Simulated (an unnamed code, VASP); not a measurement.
# GePtSe4 in two plane-wave programs, part 2 of 2

One calculation is typed for both programs; each brings its own data sets. How far apart do they land? Of the first pair: The structure shown is the start of the unnamed-code relaxation below; VASP solves that cell, so the two are compared at the walk's first step.

VASP 6.6.1 and the unnamed code.

So far: Set-up; the unnamed code: relaxation, PBE with D3(BJ); VASP: single point, PBE with D3(BJ), start cell, pair 1.

### Step 3. VASP: single point, PBE with D3(BJ), start cell, pair 1 (continued)

Level of this step: PBE with D3(BJ); plane waves and PAW (Pt, Se, Ge_d) (VASP).

Numbers of over 12 decimals in the logs are rounded to 6 here.

OUTCAR, selected parts (step 3):

```text
ion  position               nearest neighbor table
   1  0.000  0.000  0.430-   3 2.50   2 2.50   3 2.50   3 2.50   2 2.50   2 2.50
   2  0.333  0.667  0.460-   1 2.50   1 2.50   1 2.50
   3  0.667  0.333  0.401-   1 2.50   1 2.50   1 2.50
   4  0.667  0.333  0.599-   6 2.65   6 2.65   6 2.65
   5  0.333  0.667  0.528-   6 2.65   6 2.65   6 2.65
   6  0.000  0.000  0.564-   4 2.65   5 2.65   4 2.65   4 2.65   5 2.65   5 2.65

  LATTYP: Found a hexagonal cell.
 ALAT       =     3.6950000000
 C/A-ratio  =    12.1786197564

 Subroutine GETGRP returns: Found  6 space group operations
 (whereof  6 operations were pure point group operations)

The static configuration has the point symmetry C_3v.

 Found      7 irreducible k-points:

   k-points           NKPTS =      7   k-points in BZ     NKDIM =      7   number of bands    NBANDS=     30

   dimension x,y,z NGX =    24 NGY =   24 NGZ =  300
   dimension x,y,z NGXF=    48 NGYF=   48 NGZF=  600

   ENCUT  =  410.0 eV  30.13 Ry    5.49 a.u.   6.10  6.10 74.30*2*pi/ulx,y,z

   NELECT =      48.0000    total number of electrons

 k-points in reciprocal lattice and weights: Automatic mesh
   0.00000000  0.00000000  0.00000000       0.028
   0.16666667 -0.00000000  0.00000000       0.167
   0.33333333  0.00000000  0.00000000       0.167
   0.50000000  0.00000000  0.00000000       0.083
   0.16666667  0.16666667  0.00000000       0.167
   0.33333333  0.16666667  0.00000000       0.333
   0.33333333  0.33333333  0.00000000       0.056

 dipolmoment           0.000000      0.000000      0.027428 electrons x Angstroem

 average (electrostatic) potential at core
       1 -77.5223       2 -61.5529       3 -61.4688       4 -60.8522       5 -61.0058
       6 -82.3670

 E-fermi :  -3.0350

 k-point     1 :       0.0000    0.0000    0.0000
  band No.  band energies     occupation
    ...
     20      -3.5632      2.00000
     21      -3.3907      2.00000
     22      -3.3907      2.00000
     23      -3.1140      1.96219
     24      -3.1140      1.96219
     25      -1.8627      0.00000
     26      -0.3772      0.00000
     27      -0.3772      0.00000
     28       0.0362      0.00000
     29       0.9212      0.00000
    ...

 k-point     2 :       0.1667   -0.0000    0.0000
  band No.  band energies     occupation
    ...
     20      -4.2796      2.00000
     21      -3.6189      2.00000
     22      -3.5000      2.00000
     23      -3.0693      1.69516
     24      -3.0545      1.45225
     25      -1.7129      0.00000
     26      -1.3905      0.00000
     27      -0.7079      0.00000
     28       0.6133      0.00000
     29       1.4115      0.00000
    ...

 k-point     3 :       0.3333    0.0000    0.0000
  band No.  band energies     occupation
    ...
     20      -4.9080      2.00000
     21      -4.3661      2.00000
     22      -4.2707      2.00000
     23      -3.5753      2.00000
     24      -3.3643      2.00000
     25      -2.5856      0.00000
     26      -1.4357      0.00000
     27      -0.7597      0.00000
     28       0.9862      0.00000
     29       1.4654      0.00000
    ...

 Edisp (eV)   -1.90806

  Total      -0.94989    -0.94989    -0.85334     0.00000     0.00000     0.00000
  in kB      -2.86030    -2.86030    -2.56959     0.00000     0.00000     0.00000
  external pressure =       -2.76 kB  Pullay stress =        0.00 kB

  energy-cutoff  :      410.00
  volume of cell :      532.07
      direct lattice vectors                 reciprocal lattice vectors
     3.695000000  0.000000000  0.000000000     0.270635995  0.156251758  0.000000000
    -1.847500000  3.199964000  0.000000000     0.000000000  0.312503516  0.000000000
     0.000000000  0.000000000 45.000000000     0.000000000  0.000000000  0.022222222

 POSITION                                       TOTAL-FORCE (eV/Angst)
 -----------------------------------------------------------------------------------
      0.00000      0.00000     19.37000        -0.000000     -0.000000      0.059948
     -0.00000      2.13331     20.68000        -0.000000     -0.000000     -0.018126
      1.84750      1.06665     18.06000         0.000000     -0.000000     -0.244152
      1.84750      1.06665     26.94000        -0.000000     -0.000000     -0.747502
     -0.00000      2.13331     23.78000         0.000000      0.000000      0.719027
      0.00000      0.00000     25.36000        -0.000000     -0.000000      0.230807
 -----------------------------------------------------------------------------------
    total drift:                               -0.000000      0.000003     -0.016504

  FREE ENERGIE OF THE ION-ELECTRON SYSTEM (eV)
  ---------------------------------------------------
  free  energy   TOTEN  =       -27.8556768220 eV

  energy  without entropy=      -27.8471177452  energy(sigma->0) =      -27.85139728

 vacuum level on the upper side and lower side of the slab         2.716         2.296

 total charge
# of ion       s       p       d       tot
------------------------------------------
    1        0.683   0.715   8.023   9.421
    2        1.490   2.232   0.063   3.785
    3        1.476   2.257   0.060   3.793
    4        1.490   2.243   0.027   3.759
    5        1.497   2.244   0.029   3.771
    6        1.123   0.920  10.077  12.120
--------------------------------------------------
tot          7.759  10.611  18.279  36.649

[... 3 further parts left out ...]
```

### Step 4. Differences

Known differences besides the potentials themselves: the unnamed code cuts the interaction across the vacuum, VASP repeats the sheet with a dipole correction (LDIPOL); the data sets hold 96 valence electrons in the unnamed code (on its PAW soft_1 files) and 48 in VASP; the cutoff is 420 eV in the unnamed code and 410 eV in VASP. Total energies have different zeros and are not compared.

Forces (eV/Å; atoms numbered as in POSCAR):

```
atom       unnamed x, y, z          VASP x, y, z
 Pt1   0.000, 0.000, 0.026   0.000, 0.000, 0.060
 Se2  0.000, 0.000, -0.008  0.000, 0.000, -0.018
 Se3  0.000, 0.000, -0.241  0.000, 0.000, -0.244
 Se4  0.000, 0.000, -0.739  0.000, 0.000, -0.748
 Se5   0.000, 0.000, 0.741   0.000, 0.000, 0.719
 Ge6   0.000, 0.000, 0.222   0.000, 0.000, 0.231
```

The forces differ by 10 meV/Å r.m.s., which is 4.0 % of the r.m.s. force of 0.257 eV/Å (both taken over all components). VASP's last cycles still show a density residual of 1e-02, so its state may not be settled. Where the cell holds vacuum, a pressure given here is an average over it and none of the material.

### Step 5. The unnamed code: relaxation, PBE with D3(BJ)

This run makes the geometry at which the two programs are then compared.

The structure compared here is the end of the unnamed-code relaxation.

This is the run of step 2 again, met here at its other cell.

### Step 6. VASP: single point, PBE with D3(BJ), relaxed cell, pair 2

The same cell, functional, mesh and smearing now go to VASP, with its own data sets.

File INCAR:

```
SYSTEM = GePtSe4
PREC = Accurate
ENCUT = 410
EDIFF = 1E-06
NELM = 120
ISMEAR = -1
SIGMA = 0.02
LREAL = .FALSE.
ALGO = Normal
GGA = PE
IVDW = 12
NBANDS = 30
LASPH = .TRUE.
LORBIT = 11
LWAVE = .FALSE.
LCHARG = .FALSE.
ISIF = 2
LDIPOL = .TRUE.
IDIPOL = 3
DIPOL = 0.5 0.5 0.497
LVHAR = .TRUE.
GGA_COMPAT = .FALSE.
NELMDL = -8
KPAR = 2
```

File POSCAR:

```
GePtSe4
1.0
    3.6498586562      0.0000000000      0.0000000000
   -1.8249293281      3.1608703165      0.0000000000
    0.0000000000      0.0000000000     45.0000000000
Pt Se Ge
1 4 1
Direct
    0.0000000000      0.0000000000      0.4259022491
    0.3333333333      0.6666666667      0.4560207185
    0.6666666667      0.3333333333      0.3957315103
    0.6666666667      0.3333333333      0.6015860515
    0.3333333333      0.6666666667      0.5345686558
    0.0000000000      0.0000000000      0.5681908146
```

File KPOINTS:

```
Automatic mesh
0
Gamma
6 6 1
0 0 0
```

Potentials, in the order of the species: Pt, Se and Ge_d (PBE family, release 64).

Command:

```
mpirun -np 2 vasp_std
```

Log:

```text
[... set-up lines as in an earlier step ...]
 entering main loop
       N       E                     dE             d eps       ncg     rms          rms(c)
DAV:   1     0.369884727469E+03    0.36988E+03   -0.16480E+04   468   0.120E+03
DAV:   2     0.261711230961E+02   -0.34371E+03   -0.33218E+03   590   0.246E+02
DAV:   3    -0.249895623427E+02   -0.51161E+02   -0.50303E+02   542   0.116E+02
DAV:   4    -0.270885571344E+02   -0.20990E+01   -0.20565E+01   538   0.289E+01
[...]
DAV:  38    -0.260806498520E+02    0.11138E-04   -0.10879E-05   394   0.121E-02    0.192E-02
DAV:  39    -0.260806554278E+02   -0.55758E-05   -0.94002E-06   468   0.118E-02    0.796E-03
DAV:  40    -0.260806549378E+02    0.49005E-06   -0.22480E-06   402   0.662E-03
   1 F= -.27969944E+02 E0= -.27966534E+02  d E =-.681960E-02
```

From OUTCAR (step 6):

```text
 Edisp (eV)   -1.88929

  Total      -0.02683    -0.02683    -0.03541     0.00000     0.00000    -0.00000
  in kB      -0.08280    -0.08280    -0.10929     0.00000     0.00000    -0.00000
  external pressure =       -0.09 kB  Pullay stress =        0.00 kB

 POSITION                                       TOTAL-FORCE (eV/Angst)
 -----------------------------------------------------------------------------------
      0.00000      0.00000     19.16560         0.000000     -0.000000     -0.002013
     -0.00000      2.10725     20.52093         0.000000     -0.000000     -0.001697
      1.82493      1.05362     17.80792        -0.000000      0.000000      0.001431
      1.82493      1.05362     27.07137        -0.000000      0.000000      0.020028
     -0.00000      2.10725     24.05559         0.000000     -0.000000     -0.010093
      0.00000      0.00000     25.56859         0.000000     -0.000000     -0.007656
 -----------------------------------------------------------------------------------
    total drift:                               -0.000000      0.000000      0.003077

  FREE ENERGIE OF THE ION-ELECTRON SYSTEM (eV)
  ---------------------------------------------------
  free  energy   TOTEN  =       -27.9699435024 eV

  energy  without entropy=      -27.9631239040  energy(sigma->0) =      -27.96653370

[... 1 part as in an earlier step ...]

[... 2 further parts left out ...]
[key lines of the parts left out:]
E-fermi :  -3.0507
```

### Step 7. Differences

What differs besides the data sets and the points named for the pairs above, as far as they apply: the data sets hold 96 valence electrons in the unnamed code (on its PAW soft_1 files) and 48 in VASP. Total energies have different zeros and are not compared.

The largest component of a force difference here is 18 meV/Å. Where the cell holds vacuum, a pressure given here is an average over it and none of the material.

### Step 8. Results

```
r.m.s. force difference (single point, PBE with D3(BJ), start cell, pair 1)   : 4.0 % of the r.m.s. force
r.m.s. force difference (single point, PBE with D3(BJ), relaxed cell, pair 2) : 6.0 meV/Å
```

**Reading.** The r.m.s. force difference is 4.0 % of the r.m.s. force (single point, PBE with D3(BJ), start cell, pair 1), beyond the 3 % picked in this series as the mark of a large difference. The data sets hold unlike numbers of valence electrons (96 in the unnamed code and 48 in VASP), so part of the differences may come from the potentials. Such differences can come from data sets, numerical settings and the points named under the comparisons, not from the functional's error against experiment.

### A fault in the set-up: the electronic cycle stopped too early

The electronic cycle of VASP's single point of GePtSe4 at PBE with D3(BJ) with 88.68 Å³ of cell an atom ended like this:

```text
DAV:  39    -0.259475905571E+02    0.23141E-03   -0.34104E-05   576   0.423E-02    0.139E-01
DAV:  40    -0.259476165330E+02   -0.25976E-04   -0.19580E-05   474   0.218E-02    0.133E-01
DAV:  41    -0.259476156397E+02    0.89330E-06   -0.84987E-07   306   0.459E-03
```

It met EDIFF = 1e-06 eV while the density's residual, rms(c) in the last column, was still 0.013. EDIFF only tests the change in energy from one step to the next, and that can pause while the density is still moving.

The rerun has a tighter EDIFF. Changes to INCAR:

```diff
-EDIFF = 1E-06
+EDIFF = 1E-09
-NELM = 120
+NELM = 300
```

Started by `mpirun -np 2 vasp_std`, it ends with:

```text
DAV:  86    -0.259472690037E+02   -0.47548E-08    0.43563E-10   276   0.338E-05    0.181E-05
DAV:  87    -0.259472690055E+02   -0.17608E-08    0.43184E-10   258   0.269E-05    0.780E-06
DAV:  88    -0.259472690062E+02   -0.70213E-09    0.47652E-10   228   0.181E-05
   1 F= -.27855330E+02 E0= -.27851314E+02  d E =-.803332E-02
```

The runs of the test:

| run | EDIFF (eV) | last rms(c) | energy (eV) | largest force (eV/Å) |
| --- | --- | --- | --- | --- |
| first run | 1e-06 | 1.3e-02 | -27.8514 | 0.748 |
| the same again | 1e-06 | 1.3e-02 | -27.8514 | 0.748 |
| test | 1e-08 | 1.3e-05 | -27.8513 | 0.727 |
| rerun | 1e-09 | 7.8e-07 | -27.8513 | 0.727 |

The last two rows agree within 0.0001 eV and 0.001 eV/Å, so these results are converged in this setting to about that. The first run was on 2 MPI ranks of Intel Xeon Platinum 8375C at 2.90GHz (Ice Lake), shared host. The new runs used another build of VASP 6.6.1, on 2 MPI ranks of AMD EPYC (Zen 3) in a virtual machine, shared host.

The largest force goes from 0.748 to 0.727 eV/Å (-2.7 %). Single force components change by up to 0.036 eV/Å. The new values replace the first ones. The other numbers above are still those of the first settings.

The r.m.s. difference from the unnamed code's forces goes from 10 to 4.6 meV/Å.

[Lines on the potential files, build, host, timing and source positions are cut from VASP's logs without a mark.]

[Logs are printed without paths, hosts, clocks, repeated set-up lines and the standing remarks that a program may print on its own settings, such as how far it seeks lower states.]

[Hosts, paths, dates, database ids (printed as entryN), source tags and the programs' standing remarks are cut or masked in the printed files.]

[VASP runs that did not converge can be left out without a line of their own.]
